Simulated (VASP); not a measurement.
# CdS (R3m) in VASP: dielectric tensor with r2SCAN

Aim: the dielectric tensor of CdS with r2SCAN.

Program: VASP 6.6.1. These are calculated values, not measurements. Logs are shortened: lines on timing, memory, paths and dates and some standing lists are left out, and cuts for length are marked.

## (1) The cell of the first run

It takes space group R3m (No. 160, trigonal). Conventional cell: a = 4.281 Å, b = 4.281 Å, c = 9.907 Å, α = 90.00°, β = 90.00°, γ = 120.00°. Within 3.4 Å of Cd (site symmetry 3m) lie 4 S at 2.56 to 2.58 Å. S (site symmetry 3m) has 4 Cd at 2.56 to 2.58 Å within 3.4 Å.

## (2) Dielectric tensor, r2SCAN (epitaxial 111 strain +3.0%)

The input, INCAR:

```
SYSTEM = CdS
  PREC = Accurate
  ENCUT = 440
  EDIFF = 1E-8
  ISMEAR = 0
  SIGMA = 0.01
  LREAL = .FALSE.
  LASPH = .TRUE.
  NELM = 120
  ALGO = Normal
  ISIF = 2
  LWAVE = .FALSE.
  LCHARG = .FALSE.
  METAGGA = R2SCAN
  LMIXTAU = .TRUE.
  LCALCEPS = .TRUE.
  GGA_COMPAT = .FALSE.
```

The input, KPOINTS:

```
Automatic mesh
0
G
  6 6 6
  0 0 0
```

The input, POSCAR:

```
CdS
1.0
   -0.1117411467      2.9156501417      2.9156501417
    2.9156501417     -0.1117411467      2.9156501417
    2.9156501417      2.9156501417     -0.1117411467
Cd S
1 1
Direct
   -0.0041322024     -0.0041322024     -0.0041322024
    0.2541322024      0.2541322024      0.2541322024
```

Potentials or basis: VASP PAW PBE potentials, release 64 (Cd, S).

The run is started by

```console
> cat potpaw_PBE.64/Cd/POTCAR potpaw_PBE.64/S/POTCAR > POTCAR
> mpirun -np 1 vasp_std > vasp.out
```

OUTCAR:

```text
SYSTEM = CdS
   PREC = Accurate
   ENCUT = 440
   EDIFF = 1E-8
   ISMEAR = 0
   LREAL = .FALSE.
   LASPH = .TRUE.
   NELM = 120
   ISIF = 2
   METAGGA = R2SCAN

 ion  position               nearest neighbor table
   1  0.996  0.996  0.996-   2 2.56   2 2.58   2 2.58   2 2.58
   2  0.254  0.254  0.254-   1 2.56   1 2.58   1 2.58   1 2.58

  LATTYP: Found a trigonal (rhomboedric) cell.
 ALAT       =     4.1248657653
 COS(alpha) =     0.4613365928

  Lattice vectors:

 A1 = (  -0.1117411467,   2.9156501417,   2.9156501417)
 A2 = (   2.9156501417,  -0.1117411467,   2.9156501417)
 A3 = (   2.9156501417,   2.9156501417,  -0.1117411467)

Analysis of symmetry for initial positions (statically):
=====================================================================
 Subroutine PRICEL returns:
 Original cell was already a primitive cell.

 Routine SETGRP: Setting up the symmetry group for a
 trigonal (rhombohedral) supercell.

 Subroutine GETGRP returns: Found  6 space group operations
 (whereof  6 operations were pure point group operations)
 out of a pool of 12 trial point group operations.

The static configuration has the point symmetry C_3v.

Analysis of symmetry for dynamics (positions and initial velocities):
=====================================================================
 Subroutine PRICEL returns:
 Original cell was already a primitive cell.

 Routine SETGRP: Setting up the symmetry group for a
 trigonal (rhombohedral) supercell.

 Subroutine GETGRP returns: Found  6 space group operations
 (whereof  6 operations were pure point group operations)
 out of a pool of 12 trial point group operations.

The dynamic configuration has the point symmetry C_3v.

 Subroutine INISYM returns: Found  6 space group operations
 (whereof  6 operations are pure point group operations),
 and found     1 'primitive' translations

----------------------------------------------------------------------------------------

                                     Primitive cell

  volume of cell :      52.4203

  direct lattice vectors                    reciprocal lattice vectors
    -0.111741147  2.915650142  2.915650142    -0.161932046  0.168385348  0.168385348
     2.915650142 -0.111741147  2.915650142     0.168385348 -0.161932046  0.168385348
     2.915650142  2.915650142 -0.111741147     0.168385348  0.168385348 -0.161932046

  length of vectors
     4.124865765  4.124865765  4.124865765     0.287974371  0.287974371  0.287974371

  position of ions in fractional coordinates (direct lattice)
     0.995867798  0.995867798  0.995867798
     0.254132202  0.254132202  0.254132202

  ion indices of the primitive-cell ions
   primitive index   ion index
                 1           1
                 2           2

----------------------------------------------------------------------------------------

 KPOINTS: Automatic mesh

Automatic generation of k-mesh.
 Grid dimensions read from file:
 generate k-points for:    6    6    6

 Generating k-lattice:

  Cartesian coordinates                     Fractional coordinates (reciprocal lattice)
    -0.026988674  0.028064225  0.028064225     0.166666667 -0.000000000 -0.000000000
     0.028064225 -0.026988674  0.028064225    -0.000000000  0.166666667 -0.000000000
     0.028064225  0.028064225 -0.026988674    -0.000000000 -0.000000000  0.166666667

  Length of vectors
     0.047995728  0.047995728  0.047995728

  Shift w.r.t. Gamma in fractional coordinates (k-lattice)
     0.000000000  0.000000000  0.000000000

 Subroutine IBZKPT returns following result:
 ===========================================

 Found     32 irreducible k-points:

 Following reciprocal coordinates:
            Coordinates               Weight
  0.000000  0.000000  0.000000      1.000000
  0.166667  0.000000 -0.000000      6.000000
  0.333333 -0.000000 -0.000000      6.000000
  0.500000  0.000000  0.000000      3.000000
  0.166667  0.166667  0.000000      6.000000
  0.333333  0.166667 -0.000000     12.000000
[... 16 lines left out ...]
  0.500000  0.500000  0.166667      6.000000
 -0.333333  0.500000  0.166667     12.000000
 [... further k-points ...]
   k-points           NKPTS =     32   k-points in BZ     NKDIM =     32   number of bands    NBANDS=     13
   number of dos      NEDOS =    301   number of ions     NIONS =      2
   total plane-waves  NPLWV =  21952
   dimension x,y,z NGX =    28 NGY =   28 NGZ =   28
   dimension x,y,z NGXF=    56 NGYF=   56 NGZF=   56
   ions per type =               1   1
   NGX,Y,Z   is equivalent  to a cutoff of  11.28, 11.28, 11.28 a.u.
   NGXF,Y,Z  is equivalent  to a cutoff of  22.57, 22.57, 22.57 a.u.
 SYSTEM =  CdS
   PREC   = accura    normal or accurate (medium, high low for compatibility)
   ISTART =      0    job   : 0-new  1-cont  2-samecut
   ICHARG =      2    charge: 1-file 2-atom 10-const
   ISPIN  =      1    spin polarized calculation?
   LNONCOLLINEAR =      F non collinear calculations
   LSORBIT =      F    spin-orbit coupling
   LASPH  =      T    aspherical Exc in radial PAW
   ENCUT  =  440.0 eV  32.34 Ry    5.69 a.u.   7.05  7.05  7.05*2*pi/ulx,y,z
   NELM   =    120;   NELMIN=  2; NELMDL= -5     # of ELM steps
   EDIFF  = 0.1E-07   stopping-criterion for ELM
   LREAL  =      F    real-space projection
   EDIFFG = 0.1E-06   stopping-criterion for IOM
   NSW    =      0    number of steps for IOM
   IBRION =     -1    ionic relax: 0-MD 1-quasi-New 2-CG
   NFREE  =      0    steps in history (QN), initial steepest desc. (CG)
   ISIF   =      2    stress and relaxation
   ISYM   =      2    0-nonsym 1-usesym 2-fastsym
   POTIM  = 0.5000    time-step for ionic-motion
   TEBEG  =    0.0;   TEEND  =   0.0 temperature during run
   PSTRESS=    0.0 pullay stress
   NELECT =      18.0000    total number of electrons
   NUPDOWN=      -1.0000    fix difference up-down
   EMIN   =  10.00;   EMAX   =-10.00  energy-range for DOS
   EFERMI =   0.00;   METHOD = LEGACY
   ISMEAR =     0;   SIGMA  =   0.01  broadening in eV -4-tet -1-fermi 0-gaus
   EFERMI_NEDOS =   21; number of points for ismear=-14 and -15
   IALGO  =     38    algorithm
   IMIX   =      4    mixing-type and parameters
     AMIX     =   0.40;   BMIX     =  1.00
     AMIX_MAG =   1.60;   BMIX_MAG =  1.00
  volume/ion in A,a.u.               =      26.21       176.87
  Fermi-wavevector in a.u.,A,eV,Ry     =   1.146390  2.166363 17.880917  1.314210
  Thomas-Fermi vector in A             =   2.283075
   LORBIT       =      0    0 simple, 1 ext, 2 COOP (PROOUT), +10 PAW based schemes
   METAGGA = R2SCAN    functional components
   LHFCALC =     F    Hartree Fock is set to
   AEXX    =    0.0000 exact exchange contribution
   IVDW    =     0    specifies the selected vdW correction
   LEPSILON=     F    determine dielectric tensor
   LRPA    =     F    only Hartree local field effects (RPA)
   LRPA       =     F
 non-spin polarized calculation
 Gauss-broadening in eV      SIGMA  =   0.01
  energy-cutoff  :      440.00
  volume of cell :       52.42
 maximum number of plane-waves:      1121
   NGX = 15   NGY = 15   NGZ = 15

 number of electron      17.9999998 magnetization

 Free energy of the ion-electron system (eV)
  ---------------------------------------------------
  ext. energy  EPLUGINS =         0.00000000
  ---------------------------------------------------
  free energy    TOTEN  =       -29.65998487 eV

  energy without entropy =      -29.65998487  energy(sigma->0) =      -29.65998487

 E-fermi :   0.7836     XC(G=0):  -9.4664

 val. band max:        0.7073275119   @ k =   0.0000   0.0000   0.0000
 cond. band min:   10000.0000000000   @ k =   0.0000   0.0000   0.0000
 fundamental gap:   9999.2926724881
 Fermi energy:         0.7835593265

 k-point     1 :       0.0000    0.0000    0.0000
  band No.  band energies     occupation
      1     -11.9376      2.00000
      2      -7.1986      2.00000
      3      -7.1980      2.00000
      4      -7.1728      2.00000
      5      -6.7602      2.00000
      6      -6.7601      2.00000
      7       0.5296      2.00000
      8       0.5297      2.00000
      9       0.7073      2.00000
     10   10000.0000      0.00000
     11   10000.0000      0.00000
     12   10000.0000      0.00000
     13   10000.0000      0.00000

 k-point     2 :       0.1667    0.0000   -0.0000
  band No.  band energies     occupation
      1     -11.8451      2.00000
      2      -7.1635      2.00000
      3      -7.1512      2.00000
      4      -7.0906      2.00000
      5      -6.7629      2.00000
      6      -6.7576      2.00000
      7      -0.8800      2.00000
      8       0.3439      2.00000
      9       0.5263      2.00000
     10   10000.0000      0.00000
     11   10000.0000      0.00000
     12   10000.0000      0.00000
     13   10000.0000      0.00000

 k-point     3 :       0.3333   -0.0000   -0.0000
  band No.  band energies     occupation
      1     -11.6585      2.00000
      2      -7.1034      2.00000
      3      -7.0988      2.00000
      4      -6.7680      2.00000
      5      -6.7553      2.00000
      6      -6.7279      2.00000
      7      -2.6816      2.00000
      8       0.0041      2.00000
      9       0.2109      2.00000
     10   10000.0000      0.00000
     11   10000.0000      0.00000
     12   10000.0000      0.00000
     13   10000.0000      0.00000
[... 305 lines left out ...]
 k-point    23 :       0.5000    0.5000    0.1667
  band No.  band energies     occupation
      1     -11.4594      2.00000
      2      -6.9989      2.00000
      3      -6.9258      2.00000
      4      -6.8782      2.00000
      5      -6.6968      2.00000
      6      -6.3535      2.00000
      7      -2.9406      2.00000
      8      -1.2575      2.00000
      9      -1.0350      2.00000
     10   10000.0000      0.00000
     11   10000.0000      0.00000
     12   10000.0000      0.00000
     13   10000.0000      0.00000

 k-point    24 :      -0.3333    0.5000    0.1667
  band No.  band energies     occupation
      1     -11.4378      2.00000
      2      -6.9813      2.00000
      3      -6.9426      2.00000
      4      -6.8291      2.00000
      5      -6.7211      2.00000
      6      -6.2472      2.00000
      7      -3.0633      2.00000
      8      -1.4856      2.00000
      9      -1.2713      2.00000
     10   10000.0000      0.00000
     11   10000.0000      0.00000
     12   10000.0000      0.00000
     13   10000.0000      0.00000

 [... further k-points ...]

------------------------ aborting loop because EDIFF is reached ----------------------------------------

            Ionic dipole moment: p[ion]=(     8.43753     8.43753     8.43753 ) |e| Angst

 Total electronic dipole moment: p[elc]=(     0.12131     0.12131     0.13450 ) |e| Angst

 MACROSCOPIC STATIC DIELECTRIC TENSOR (including local field effects)
 ------------------------------------------------------
           5.455018    -0.100357    -0.100357
          -0.100357     5.455018    -0.100357
          -0.100357    -0.100357     5.455018
 ------------------------------------------------------

 PIEZOELECTRIC TENSOR (including local field effects) (e Angst)
          XX          YY          ZZ          XY          YZ          ZX
  --------------------------------------------------------------------------------
  x    -0.18671     0.11600     0.11600    -0.01078    -2.02312    -0.01078
  y     0.11600    -0.18671     0.11600    -0.01078    -0.01078    -2.02312
  z     0.11600     0.11600    -0.18671    -2.02312    -0.01078    -0.01078

 PIEZOELECTRIC TENSOR (including local field effects) (C/m^2)
          XX          YY          ZZ          XY          YZ          ZX
  --------------------------------------------------------------------------------
  x    -0.05707     0.03545     0.03545    -0.00330    -0.61835    -0.00330
  y     0.03545    -0.05707     0.03545    -0.00330    -0.00330    -0.61835
  z     0.03545     0.03545    -0.05707    -0.61835    -0.00330    -0.00330

 BORN EFFECTIVE CHARGES (including local field effects) (in |e|, cummulative output)
 ---------------------------------------------------------------------------------
 ion    1
    1     2.23358    -0.04856    -0.04856
    2    -0.04856     2.23358    -0.04856
    3    -0.04856    -0.04856     2.23358
 ion    2
    1    -2.23358     0.04856     0.04856
    2     0.04856    -2.23358     0.04856
    3     0.04856     0.04856    -2.23358

  FORCE on cell =-STRESS in cart. coord.  units (eV):
  Direction    XX          YY          ZZ          XY          YZ          ZX
  --------------------------------------------------------------------------------------
  -------------------------------------------------------------------------------------
  Total       -0.5951003     -0.5951003     -0.5951003      0.3136825      0.3136825      0.3136825
  in kB      -18.1886771    -18.1886771    -18.1886771      9.5874090      9.5874090      9.5874090
  external PRESSURE =     -18.1886771 kB  Pullay stress =       0.0000000 kB

 VOLUME and BASIS-vectors are now :
 -----------------------------------------------------------------------------
  energy-cutoff  :      440.00
  volume of cell :       52.42
      direct lattice vectors                 reciprocal lattice vectors
    -0.111741147  2.915650142  2.915650142    -0.161932046  0.168385348  0.168385348
     2.915650142 -0.111741147  2.915650142     0.168385348 -0.161932046  0.168385348
     2.915650142  2.915650142 -0.111741147     0.168385348  0.168385348 -0.161932046

 POSITION                                       TOTAL-FORCE (eV/Angst)
 -----------------------------------------------------------------------------------
      5.69592      5.69592      5.69592        -0.000664     -0.000664     -0.000664
      1.45352      1.45352      1.45352         0.000664      0.000664      0.000664
 -----------------------------------------------------------------------------------
    total drift:                               -0.000273     -0.000273     -0.000272

  FREE ENERGIE OF THE ION-ELECTRON SYSTEM (eV)
  ---------------------------------------------------
  free  energy   TOTEN  =       -29.6599848738 eV

  energy  without entropy=      -29.6599848738  energy(sigma->0) =      -29.65998487
```

Wall time 50 min (1 thread of Oxide Virtual Turin-like, shared host); peak memory 0.26 GiB.

Results:

```yaml
Band_gap_on_the_k_mesh: 1.31 eV
Electronic_dielectric_tensor_diagonal: 5.46
Born_charges_mean_of_the_diagonal: Cd +2.23; S -2.23 e
```

Levels at points of the mesh, in eV from the valence-band top:
```
           k point  band 5  band 6  band 7  band 8  band 9  band 10  band 11  band 12  band 13
(0.00, 0.00, 0.00)   -7.47   -7.47   -0.18   -0.18    0.00     1.31     6.76     6.76     7.49
(0.50, 0.00, 0.00)   -7.43   -7.15   -4.28   -0.86   -0.64     3.37     7.33     7.45     7.70
(0.50, 0.50, 0.00)   -7.39   -7.07   -3.84   -1.99   -1.68     3.69     4.68     9.32    10.98
(0.50, 0.50, 0.50)   -7.43   -7.06   -4.10   -0.92   -0.92     2.93     7.03     7.03     7.77
```

Electronic dielectric tensor:
```
 5.46 -0.10 -0.10
-0.10  5.46 -0.10
-0.10 -0.10  5.46
```

Born effective charge tensors (e):
atom 1, Cd
```
 2.23 -0.05 -0.05
-0.05  2.23 -0.05
-0.05 -0.05  2.23
```
atom 2, S
```
-2.23  0.05  0.05
 0.05 -2.23  0.05
 0.05  0.05 -2.23
```

Dipole moments of the cell (e·Å, modulo the quantum; the electronic one includes what the last applied field induces): ionic 8.438, 8.438, 8.438; electronic 0.121, 0.121, 0.135

Caveat: the cell differs from its parent crystal (epitaxial 111 strain +3.0%); the structure was generated, so it needn't be the stable form of CdS; the PAW data sets were made with another functional, which shifts forces and pressure a little.

Where the log of VASP gives a gap of about 10000 eV, its empty bands hold a placeholder energy. The results here don't use that gap.

Checking the settings:

There is a warning in the output of the VASP run above:

```
One or more components of EFIELD_PEAD are too large for comfort. In
all probability, you are too near to the onset of Zener tunneling.
Possible SOLUTIONS:
) Choose a smaller electric field.
) Use a less dense grid of k-points.
```

The finite field is too strong for this gap and k mesh. Near the onset of Zener tunnelling the polarised state is no longer stable, and the response needn't be linear. A weaker field also needs a tight EDIFF, as the signal shrinks with it.

The run was repeated with this line in the INCAR, all else as before:

```
EFIELD_PEAD = 0.002 0.002 0.002
```

The warning no longer appears.

|  | first run | second run |
| --- | --- | --- |
| electronic dielectric constant, mean of the diagonal | 5.46 | 5.44 |
| largest Born charge in size, mean of the diagonal (e) | 2.23 | 2.31 |

With the change the largest Born charge rises by 0.08 e. The weaker field's signal is nearer the noise of the electronic convergence, so the difference is a guide to the uncertainty rather than a correction.

Both runs used VASP 6.6.1, the later one in a build with local bug fixes that don't change this comparison. The second took 8.9 min on one core of an Intel Xeon 6975P-C, on a shared host.
